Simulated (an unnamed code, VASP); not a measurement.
**Al3BC in two plane-wave programs**

Wanted: the spread between two codes on one cell, functional and k mesh. The cell is taken from a series of runs on this material, whose earlier steps may have relaxed, scaled, displaced or heated it; both programs get it as it stands.

Calculated with the unnamed code; plane waves, with VASP 6.6.1 beside it; PBEsol.

## (1) The starting structure

Symmetry: P6_3/mmc, No. 194, hexagonal system. Conventional cell: a = 3.481 Å, b = 3.481 Å, c = 11.468 Å, α = 90.00°, β = 90.00°, γ = 120.00°. Al has 1 C at 2.00 Å and 3 B at 2.19 Å nearest. Nearest to Al lie 3 C at 2.01 Å. Nearest to B lie 6 Al at 2.19 Å. Nearest to C lie 5 Al at 2.00 to 2.01 Å. Farther neighbours are not listed.

Structure file:

```
Al B C
1.0
     3.48118    0.00000    0.00000
    -1.74059    3.01479    0.00000
     0.00000    0.00000   11.46837
Al B C
6 2 2
Cartesian
  1.7406 1.0049 10.5996
  0.0000 2.0099 0.8688
  0.0000 2.0099 4.8654
  1.7406 1.0049 6.6030
  0.0000 0.0000 8.6013
  0.0000 0.0000 2.8671
  0.0000 0.0000 0.0000
  0.0000 0.0000 5.7342
  0.0000 2.0099 2.8671
  1.7406 1.0049 8.6013
```

## (2) VASP: dielectric response, PBEsol

The response to a field tests empty states and converges slowly with the mesh.

Lines of VASP's logs that name or quote its potential files are left out.

The input, INCAR:

```
SYSTEM = Al3BC
PREC = Accurate
ENCUT = 520
EDIFF = 1E-08
NELM = 120
ISMEAR = 0
SIGMA = 0.01
LREAL = .FALSE.
ALGO = Normal
GGA = PS
NBANDS = 26
LORBIT = 11
LWAVE = .FALSE.
LCHARG = .FALSE.
ISIF = 2
LEPSILON = .TRUE.
LASPH = .TRUE.
GGA_COMPAT = .FALSE.
KPAR = 2
```

The input, POSCAR:

```
Al3BC
1.0
    3.4811766621      0.0000000000      0.0000000000
   -1.7405883311      3.0147874245      0.0000000000
    0.0000000000      0.0000000000     11.4683720600
Al B C
6 2 2
Direct
    0.6666666667      0.3333333333      0.9242449600
    0.3333333333      0.6666666667      0.0757550400
    0.3333333333      0.6666666667      0.4242449600
    0.6666666667      0.3333333333      0.5757550400
    0.0000000000      0.0000000000      0.7500000000
    0.0000000000      0.0000000000      0.2500000000
    0.0000000000      0.0000000000      0.0000000000
    0.0000000000      0.0000000000      0.5000000000
    0.3333333333      0.6666666667      0.2500000000
    0.6666666667      0.3333333333      0.7500000000
```

The input, KPOINTS:

```
Automatic mesh
0
Gamma
6 6 2
0 0 0
```

PAW data sets: Al, B and C (PBE family, release 64).

Started as:

```bash
> mpirun -np 2 vasp_std
```

Numbers of over 12 decimals in the logs are rounded to 6 here.

The log of the run:

```text
[banner, memory and clock lines left out]
running    2 mpi-ranks, on    1 nodes
 distrk:  each k-point on    1 cores,    2 groups
 distr:  one band on    1 cores,    1 groups

 POSCAR found type information on POSCAR AlB C
 POSCAR found :  3 types and      10 ions
|                                                                             |
|               ----> ADVICE to this user running VASP <----                  |
|                                                                             |
|     You enforced a specific xc type in the INCAR file but a different       |
|     [... a line on the potential file left out ...]
|     I HOPE YOU KNOW WHAT YOU ARE DOING!                                     |
|                                                                             |

 LDA part: xc-table for (Slater+PW92), standard interpolation
 POSCAR, INCAR and KPOINTS ok, starting setup
 FFT: planning ... GRIDC
 FFT: planning ... GRID_SOFT
 FFT: planning ... GRID
 WAVECAR not read
 entering main loop
       N       E                     dE             d eps       ncg     rms          rms(c)
DAV:   1     0.584199759383E+02    0.58420E+02   -0.13158E+04   728   0.107E+03
DAV:   2    -0.588830458420E+02   -0.11730E+03   -0.10771E+03   938   0.165E+02
DAV:   3    -0.664911056884E+02   -0.76081E+01   -0.75366E+01  1000   0.407E+01
[... 3 lines left out ...]
DAV:   7    -0.588877777096E+02    0.23962E+00   -0.21191E+00   906   0.656E+00    0.277E+00
DAV:   8    -0.588337651307E+02    0.54013E-01   -0.32749E-01   966   0.319E+00    0.674E-01
DAV:   9    -0.588186529636E+02    0.15112E-01   -0.96305E-02   960   0.165E+00    0.278E-01
DAV:  10    -0.588193007690E+02   -0.64781E-03   -0.16420E-02   866   0.593E-01    0.142E-01
DAV:  11    -0.588192559878E+02    0.44781E-04   -0.10247E-03   932   0.169E-01    0.709E-02
DAV:  12    -0.588192405174E+02    0.15470E-04   -0.18832E-04   932   0.776E-02    0.139E-02
DAV:  13    -0.588192390221E+02    0.14953E-05   -0.37787E-05   862   0.275E-02    0.735E-03
DAV:  14    -0.588192394921E+02   -0.47000E-06   -0.19062E-06   908   0.728E-03    0.429E-03
DAV:  15    -0.588192392223E+02    0.26975E-06   -0.43953E-07   840   0.291E-03    0.248E-03
DAV:  16    -0.588192392085E+02    0.13872E-07   -0.21819E-07   886   0.210E-03    0.642E-04
DAV:  17    -0.588192392167E+02   -0.82582E-08   -0.11437E-08   424   0.638E-04
   1 F= -.58819239E+02 E0= -.58819239E+02  d E =-.822770E-14
 Linear response reoptimize wavefunctions to high precision
DAV:   1    -0.588192392190E+02   -0.22605E-08   -0.22896E-09   632   0.293E-04
DAV:   2    -0.588192392192E+02   -0.18440E-09   -0.99857E-10   406   0.161E-04
DAV:   3    -0.588192392191E+02    0.96634E-10   -0.14396E-10   406   0.662E-05
 Linear response G [H, r] |phi>, progress :
  Direction:   1
       N       E                     dE             d eps       ncg     rms
RMM:   1    -0.135227352404E+03   -0.13523E+03    0.27269E+02  1903   0.654E+01
RMM:   2    -0.105922820191E+03    0.29305E+02   -0.15299E+01  1247   0.189E+01
RMM:   3    -0.106012578834E+03   -0.89759E-01   -0.29456E-01  1303   0.243E+00
RMM:   4    -0.106013056537E+03   -0.47770E-03   -0.94661E-03  1388   0.413E-01
RMM:   5    -0.106013065628E+03   -0.90910E-05   -0.73687E-04  1381   0.855E-02
RMM:   6    -0.106013076080E+03   -0.10452E-04   -0.12674E-04  1427   0.207E-02
RMM:   7    -0.106013075189E+03    0.89095E-06   -0.10727E-04  1422   0.688E-03
RMM:   8    -0.106013074766E+03    0.42343E-06    0.11387E-04  1476   0.361E-03
RMM:   9    -0.106013074270E+03    0.49601E-06   -0.24835E-04  1351   0.276E-03
RMM:  10    -0.106013075317E+03   -0.10475E-05   -0.65042E-05  1222   0.253E-03
RMM:  11    -0.106013075342E+03   -0.24845E-07   -0.47330E-04  1146   0.248E-03
RMM:  12    -0.106013074911E+03    0.43096E-06   -0.21595E-04  1124   0.243E-03
RMM:  13    -0.106013074123E+03    0.78819E-06   -0.23874E-04  1118   0.241E-03
 Linear response G [H, r] |phi>, progress :
  Direction:   2
       N       E                     dE             d eps       ncg     rms
RMM:   1    -0.172966932414E+03   -0.17297E+03   -0.20429E+02  1871   0.628E+01
RMM:   2    -0.138805229423E+03    0.34162E+02   -0.13137E+01  1228   0.180E+01
RMM:   3    -0.138912807300E+03   -0.10758E+00   -0.21474E-01  1289   0.222E+00
RMM:   4    -0.138914303525E+03   -0.14962E-02   -0.55861E-03  1365   0.366E-01
RMM:   5    -0.138914407255E+03   -0.10373E-03   -0.22866E-04  1362   0.702E-02
RMM:   6    -0.138914415256E+03   -0.80008E-05    0.47376E-06  1403   0.158E-02
RMM:   7    -0.138914415905E+03   -0.64972E-06    0.23544E-05  1401   0.531E-03
RMM:   8    -0.138914415803E+03    0.10265E-06    0.10323E-04  1463   0.309E-03
RMM:   9    -0.138914416896E+03   -0.10935E-05    0.28707E-05  1288   0.263E-03
RMM:  10    -0.138914418420E+03   -0.15243E-05   -0.60702E-05  1179   0.255E-03
RMM:  11    -0.138914417655E+03    0.76504E-06   -0.59404E-04  1102   0.252E-03
RMM:  12    -0.138914418802E+03   -0.11466E-05   -0.33656E-04  1086   0.250E-03
 Linear response G [H, r] |phi>, progress :
  Direction:   3
[...]
RMM:  11    -0.319406242115E+01   -0.37460E-08    0.59062E-07   880   0.231E-04
 change of polarisation eV/A/(eV/A) component  1 :     6.388    -3.382    -0.000
 dielectric tensor                  component  1 :    10.604    -5.085    -0.000
 Linear response to external field (no local field effect), progress :
  Direction:   2
       N       E                     dE             d eps       ncg     rms          rms(c)
RMM:   1    -0.484033771307E+01   -0.48403E+01   -0.24423E+01  1440   0.519E+00
RMM:   2    -0.507324858061E+01   -0.23291E+00   -0.43321E-02  1217   0.771E-01
RMM:   3    -0.507421486205E+01   -0.96628E-03   -0.10112E-03  1262   0.892E-02
RMM:   4    -0.507424191625E+01   -0.27054E-04   -0.37053E-05  1289   0.156E-02
RMM:   5    -0.507424293869E+01   -0.10224E-05   -0.16576E-06  1296   0.280E-03
RMM:   6    -0.507424297852E+01   -0.39839E-07   -0.25531E-07  1256   0.700E-04
RMM:   7    -0.507424297977E+01   -0.12442E-08   -0.17522E-07  1047   0.301E-04
RMM:   8    -0.507424297996E+01   -0.18880E-09   -0.22807E-07   952   0.239E-04
RMM:   9    -0.507424296534E+01    0.14619E-07    0.94443E-08   910   0.231E-04
RMM:  10    -0.507424296525E+01    0.85711E-10    0.53929E-07   887   0.231E-04
RMM:  11    -0.507424296559E+01   -0.34109E-09    0.20736E-06   874   0.233E-04
 change of polarisation eV/A/(eV/A) component  2 :    -3.382    10.148     0.000
 dielectric tensor                  component  2 :    -5.085    16.257     0.000
 Linear response to external field (no local field effect), progress :
  Direction:   3
       N       E                     dE             d eps       ncg     rms          rms(c)
RMM:   1    -0.516734055297E+01   -0.51673E+01   -0.29047E+01  1467   0.484E+00
RMM:   2    -0.541280939056E+01   -0.24547E+00   -0.60954E-02  1207   0.759E-01
RMM:   3    -0.541454226802E+01   -0.17329E-02   -0.13173E-03  1236   0.870E-02
RMM:   4    -0.541458621698E+01   -0.43949E-04   -0.65056E-05  1287   0.153E-02
RMM:   5    -0.541458861904E+01   -0.24021E-05   -0.25801E-06  1309   0.257E-03
RMM:   6    -0.541458869018E+01   -0.71137E-07   -0.43965E-07  1279   0.592E-04
RMM:   7    -0.541458869159E+01   -0.14082E-08   -0.20304E-07  1025   0.213E-04
RMM:   8    -0.541458869211E+01   -0.52639E-09   -0.76923E-08   906   0.162E-04
 change of polarisation eV/A/(eV/A) component  3 :    -0.000     0.000    10.829
 dielectric tensor                  component  3 :    -0.000     0.000    17.281
 Linear response to external field, progress :
  Direction:   1
       N       E                     dE             d eps       ncg     rms          rms(c)
RMM:   1    -0.394135050481E+01   -0.39414E+01   -0.19536E+01  2671   0.489E+00
RMM:   2    -0.413327824925E+01   -0.19193E+00   -0.38489E-02  2287   0.739E-01    0.223E+00
RMM:   3    -0.402374489243E+01    0.10953E+00   -0.10257E-01  2309   0.112E+00    0.130E+00
RMM:   4    -0.412028342864E+01   -0.96539E-01   -0.10877E-01  2324   0.118E+00    0.262E-01
RMM:   5    -0.414897295993E+01   -0.28690E-01   -0.35483E-03  2356   0.254E-01    0.207E-02
RMM:   6    -0.414965327389E+01   -0.68031E-03   -0.69631E-05  2439   0.287E-02    0.104E-02
RMM:   7    -0.415005313354E+01   -0.39986E-03   -0.10590E-05  2441   0.103E-02    0.129E-03
RMM:   8    -0.415016231358E+01   -0.10918E-03    0.42797E-06  2493   0.231E-03    0.541E-04
RMM:   9    -0.415016921833E+01   -0.69047E-05    0.17789E-06  2489   0.806E-04    0.123E-04
RMM:  10    -0.415016205868E+01    0.71596E-05   -0.63627E-07  2484   0.334E-04    0.383E-05
RMM:  11    -0.415016167580E+01    0.38289E-06    0.88398E-07  2038   0.228E-04    0.772E-06
 change of polarisation eV/A/(eV/A) component  1 :     7.879    -2.258    -0.000
 dielectric tensor                  component  1 :    12.845    -3.395    -0.000
 Linear response to external field, progress :
  Direction:   2
       N       E                     dE             d eps       ncg     rms          rms(c)
RMM:   1    -0.394515872332E+01   -0.39452E+01   -0.19574E+01  2727   0.478E+00
RMM:   2    -0.413329537526E+01   -0.18814E+00   -0.37582E-02  2271   0.718E-01    0.223E+00
RMM:   3    -0.402378119576E+01    0.10951E+00   -0.10229E-01  2290   0.112E+00    0.130E+00
RMM:   4    -0.412042601338E+01   -0.96645E-01   -0.10947E-01  2305   0.118E+00    0.262E-01
RMM:   5    -0.414893925219E+01   -0.28513E-01   -0.35717E-03  2335   0.255E-01    0.209E-02
RMM:   6    -0.414965508951E+01   -0.71584E-03   -0.83843E-05  2464   0.292E-02    0.106E-02
RMM:   7    -0.415005404350E+01   -0.39895E-03   -0.13441E-05  2435   0.105E-02    0.130E-03
RMM:   8    -0.415016251785E+01   -0.10847E-03    0.22797E-06  2519   0.238E-03    0.554E-04
RMM:   9    -0.415016893868E+01   -0.64208E-05    0.37214E-07  2494   0.832E-04    0.121E-04
RMM:  10    -0.415016258731E+01    0.63514E-05    0.84537E-07  2504   0.341E-04    0.426E-05
RMM:  11    -0.415016196151E+01    0.62580E-06    0.64586E-07  2074   0.243E-04    0.882E-06
 change of polarisation eV/A/(eV/A) component  2 :    -2.258     7.879    -0.000
 dielectric tensor                  component  2 :    -3.395    12.845    -0.000
 Linear response to external field, progress :
  Direction:   3
       N       E                     dE             d eps       ncg     rms          rms(c)
RMM:   1    -0.516734055297E+01   -0.51673E+01   -0.29047E+01  1467   0.484E+00
RMM:   2    -0.541280945707E+01   -0.24547E+00   -0.60955E-02  1208   0.759E-01    0.244E+00
RMM:   3    -0.528769056719E+01    0.12512E+00   -0.16023E-01  1206   0.121E+00    0.145E+00
RMM:   4    -0.540104124265E+01   -0.11335E+00   -0.79504E-02  1251   0.982E-01    0.420E-01
RMM:   5    -0.547440710687E+01   -0.73366E-01   -0.49577E-03  1238   0.268E-01    0.707E-02
RMM:   6    -0.548001154915E+01   -0.56044E-02   -0.37951E-04  1284   0.763E-02    0.138E-02
RMM:   7    -0.548062335666E+01   -0.61181E-03   -0.14487E-05  1302   0.140E-02    0.582E-03
RMM:   8    -0.548104133556E+01   -0.41798E-03   -0.25882E-06  1321   0.642E-03    0.652E-04
RMM:   9    -0.548105641229E+01   -0.15077E-04    0.35359E-07  1361   0.116E-03    0.355E-04
RMM:  10    -0.548106171961E+01   -0.53073E-05    0.28175E-07  1374   0.525E-04    0.108E-04
RMM:  11    -0.548106226488E+01   -0.54527E-06    0.14259E-07  1241   0.230E-04    0.124E-05
RMM:  12    -0.548106244556E+01   -0.18069E-06   -0.15582E-07   925   0.181E-04    0.334E-06
 change of polarisation eV/A/(eV/A) component  3 :    -0.000     0.000    10.400
 dielectric tensor                  component  3 :    -0.000     0.000    16.635
 Born effective charges drift removed
```

Parts of OUTCAR (step 2):

```text
ion  position               nearest neighbor table
   1  0.667  0.333  0.924-  10 2.00   7 2.19   7 2.19   7 2.19   2 2.66   2 2.66   2 2.66   5 2.83
                             5 2.83   5 2.83
   2  0.333  0.667  0.076-   9 2.00   7 2.19   7 2.19   7 2.19   1 2.66   1 2.66   1 2.66   6 2.83
                             6 2.83   6 2.83
   3  0.333  0.667  0.424-   9 2.00   8 2.19   8 2.19   8 2.19   4 2.66   4 2.66   4 2.66   6 2.83
                             6 2.83   6 2.83
   4  0.667  0.333  0.576-  10 2.00   8 2.19   8 2.19   8 2.19   3 2.66   3 2.66   3 2.66   5 2.83
                             5 2.83   5 2.83
   5  0.000  0.000  0.750-  10 2.01  10 2.01  10 2.01   1 2.83   4 2.83   4 2.83   1 2.83   4 2.83
                             1 2.83
   6  0.000  0.000  0.250-   9 2.01   9 2.01   9 2.01   2 2.83   3 2.83   3 2.83   2 2.83   3 2.83
                             2 2.83
   7  0.000  0.000  0.000-   1 2.19   2 2.19   1 2.19   2 2.19   1 2.19   2 2.19
   8  0.000  0.000  0.500-   3 2.19   4 2.19   4 2.19   3 2.19   4 2.19   3 2.19
   9  0.333  0.667  0.250-   2 2.00   3 2.00   6 2.01   6 2.01   6 2.01
  10  0.667  0.333  0.750-   1 2.00   4 2.00   5 2.01   5 2.01   5 2.01

  LATTYP: Found a hexagonal cell.
 ALAT       =     3.4811766621
 C/A-ratio  =     3.2943953074

 Subroutine GETGRP returns: Found 24 space group operations
 (whereof 12 operations were pure point group operations)

The static configuration has the point symmetry D_3d.
 The point group associated with its full space group is D_6h.

 Found     14 irreducible k-points:

   k-points           NKPTS =     14   k-points in BZ     NKDIM =     14   number of bands    NBANDS=     26

   dimension x,y,z NGX =    28 NGY =   28 NGZ =   90
   dimension x,y,z NGXF=    56 NGYF=   56 NGZF=  180

   ENCUT  =  520.0 eV  38.22 Ry    6.18 a.u.   6.47  6.47 21.32*2*pi/ulx,y,z

   NELECT =      32.0000    total number of electrons

 k-points in reciprocal lattice and weights: Automatic mesh
   0.00000000  0.00000000  0.00000000       0.014
   0.16666667  0.00000000  0.00000000       0.083
   0.33333333  0.00000000  0.00000000       0.083
   0.50000000  0.00000000  0.00000000       0.042
   0.16666667  0.16666667  0.00000000       0.083
   0.33333333  0.16666667  0.00000000       0.167
   0.33333333  0.33333333  0.00000000       0.028
   0.00000000  0.00000000  0.50000000       0.014
   0.16666667  0.00000000  0.50000000       0.083
[...]
0.33333333  0.16666667  0.50000000       0.167
   0.33333333  0.33333333  0.50000000       0.028

 average (electrostatic) potential at core
       1 -71.9029       2 -71.9029       3 -71.9029       4 -71.9029       5 -72.2603
       6 -72.2603       7 -23.5280       8 -23.5280       9 -46.1898      10 -46.1898

  Total        0.5139528      0.5139528      0.7491371     -0.0000000      0.0000000      0.0000000
  in kB        6.8414680      6.8414680      9.9721166     -0.0000000      0.0000000      0.0000000
  external PRESSURE =       7.8850175 kB  Pullay stress =       0.0000000 kB

  energy-cutoff  :      520.00
  volume of cell :      120.36
      direct lattice vectors                 reciprocal lattice vectors
     3.481176662  0.000000000  0.000000000     0.287259193  0.165849173  0.000000000
    -1.740588331  3.014787425  0.000000000     0.000000000  0.331698345  0.000000000
     0.000000000  0.000000000 11.468372060     0.000000000  0.000000000  0.087196334

 POSITION                                       TOTAL-FORCE (eV/Angst)
 -----------------------------------------------------------------------------------
      1.74059      1.00493     10.59959         0.000000     -0.000000      0.029558
     -0.00000      2.00986      0.86879         0.000000      0.000000     -0.029558
     -0.00000      2.00986      4.86540         0.000000     -0.000000      0.029558
      1.74059      1.00493      6.60297         0.000000      0.000000     -0.029558
      0.00000      0.00000      8.60128         0.000000      0.000000     -0.000000
      0.00000      0.00000      2.86709        -0.000000     -0.000000     -0.000000
      0.00000      0.00000      0.00000         0.000000     -0.000000     -0.000000
      0.00000      0.00000      5.73419         0.000000     -0.000000     -0.000000
     -0.00000      2.00986      2.86709        -0.000000     -0.000000      0.000000
      1.74059      1.00493      8.60128         0.000000      0.000000     -0.000000
 -----------------------------------------------------------------------------------
    total drift:                                0.000000     -0.000000      0.000000

 MACROSCOPIC STATIC DIELECTRIC TENSOR (including local field effects in DFT)
 ------------------------------------------------------
          12.845104    -0.000000    -0.000000
          -0.000000    12.845104     0.000000
           0.000000     0.000000    16.635103
 ------------------------------------------------------

 PIEZOELECTRIC TENSOR (including local field effects)  for field in x, y, z        (C/m^2)
          XX          YY          ZZ          XY          YZ          ZX
  --------------------------------------------------------------------------------
  x     0.00000     0.00000     0.00000     0.00000     0.00000     0.00000
  y     0.00000     0.00000     0.00000     0.00000     0.00000     0.00000
  z     0.00000     0.00000     0.00000     0.00000     0.00000     0.00000

 BORN EFFECTIVE CHARGES (including local field effects) (in |e|, cummulative output)
 ---------------------------------------------------------------------------------
 ion    1
    1     2.34454    -0.00000    -0.00000
    2    -0.00000     2.34454    -0.00000
    3     0.00000     0.00000     2.30472
 ion    2
    1     2.34454    -0.00000    -0.00000
    2    -0.00000     2.34454    -0.00000
    3     0.00000     0.00000     2.30472
 ion    3
    1     2.34454    -0.00000     0.00000
    2    -0.00000     2.34454     0.00000
    3     0.00000     0.00000     2.30472
 ion    4
    1     2.34454    -0.00000     0.00000
    2    -0.00000     2.34454     0.00000
    3    -0.00000     0.00000     2.30472
 ion    5
    1     2.39570    -0.00000    -0.00000
    2    -0.00000     2.39570     0.00000
    3     0.00000     0.00000     4.35408
 ion    6
    1     2.39570    -0.00000    -0.00000
    2    -0.00000     2.39570     0.00000
    3    -0.00000     0.00000     4.35408
 ion    7
    1    -4.53989     0.00000     0.00000
    2     0.00000    -4.53989    -0.00000
    3     0.00000     0.00000    -3.78925
 ion    8
    1    -4.53989     0.00000     0.00000
    2     0.00000    -4.53989     0.00000
    3    -0.00000     0.00000    -3.78925
 ion    9
    1    -2.54489     0.00000     0.00000
    2     0.00000    -2.54489     0.00000
    3     0.00000    -0.00000    -5.17428
 ion   10
    1    -2.54489     0.00000     0.00000
    2     0.00000    -2.54489     0.00000
    3     0.00000     0.00000    -5.17428
```

The dielectric response converges more slowly with the mesh than energies do, so tensor and charges may still move on a finer one. The PAW data sets were made with PBE, which is usual practice but a small mismatch for other functionals.

## Going back: too coarse a k mesh for the dielectric tensor

The dielectric tensor of VASP's dielectric run in step 2 comes from a 6×6×2 mesh. It converges far more slowly with the k mesh than the energy does, because the transitions with the least energy weigh most and often lie in a small part of the zone. VASP doesn't warn of that, so only denser meshes can show it.

The rerun has a denser mesh.

KPOINTS:

```
Automatic mesh
0
Gamma
24 24 8
0 0 0
```

VASP rounds the bands to 32 for these ranks. Before and after:

| run | k mesh | ε∞ xx | ε∞ zz | Born charge xx of the first B (e) | Born charge xx of the first C (e) |
| --- | --- | --- | --- | --- | --- |
| first run | 6×6×2 | 12.845 | 16.635 | -4.540 | -2.545 |
| the same again | 6×6×2 | 12.845 | 16.635 | -4.540 | -2.545 |
| test | 9×9×3 | 11.356 | 15.178 | -4.129 | -2.734 |
| test | 12×12×4 | 10.970 | 14.661 | -4.044 | -2.779 |
| test | 18×18×6 | 10.838 | 14.466 | -4.022 | -2.791 |
| rerun | 24×24×8 | 10.828 | 14.450 | -4.021 | -2.792 |

The last step of the series changes these results by at most 0.016 in ε∞ and 0.002 e, which is about how well the rerun is converged in this setting. The first run was on 2 MPI ranks of Intel Xeon Platinum 8559C (Emerald Rapids), shared host. The new runs used another build of VASP 6.6.1, on 16 MPI ranks of AMD EPYC (Zen 3) in a virtual machine, shared host.

ε∞ xx goes from 12.845 to 10.828 (-15.7 %), ε∞ zz goes from 16.635 to 14.450 (-13.1 %) and the Born charge xx of the first B goes from -4.540 to -4.021 e (-11.4 %). The new values replace the first ones. The other numbers above are still those of the first settings.

(Part 1 of 2 ends here.)

[Lines on the potential files, build, host, timing and source positions are cut from VASP's logs without a mark.]

[Logs are printed without paths, hosts, clocks, repeated set-up lines and the standing remarks that a program may print on its own settings, such as how far it seeks lower states.]

[Hosts, paths, dates, database ids (printed as entryN), source tags and the programs' standing remarks are cut or masked in the printed files.]

[VASP runs that did not converge can be left out without a line of their own.]
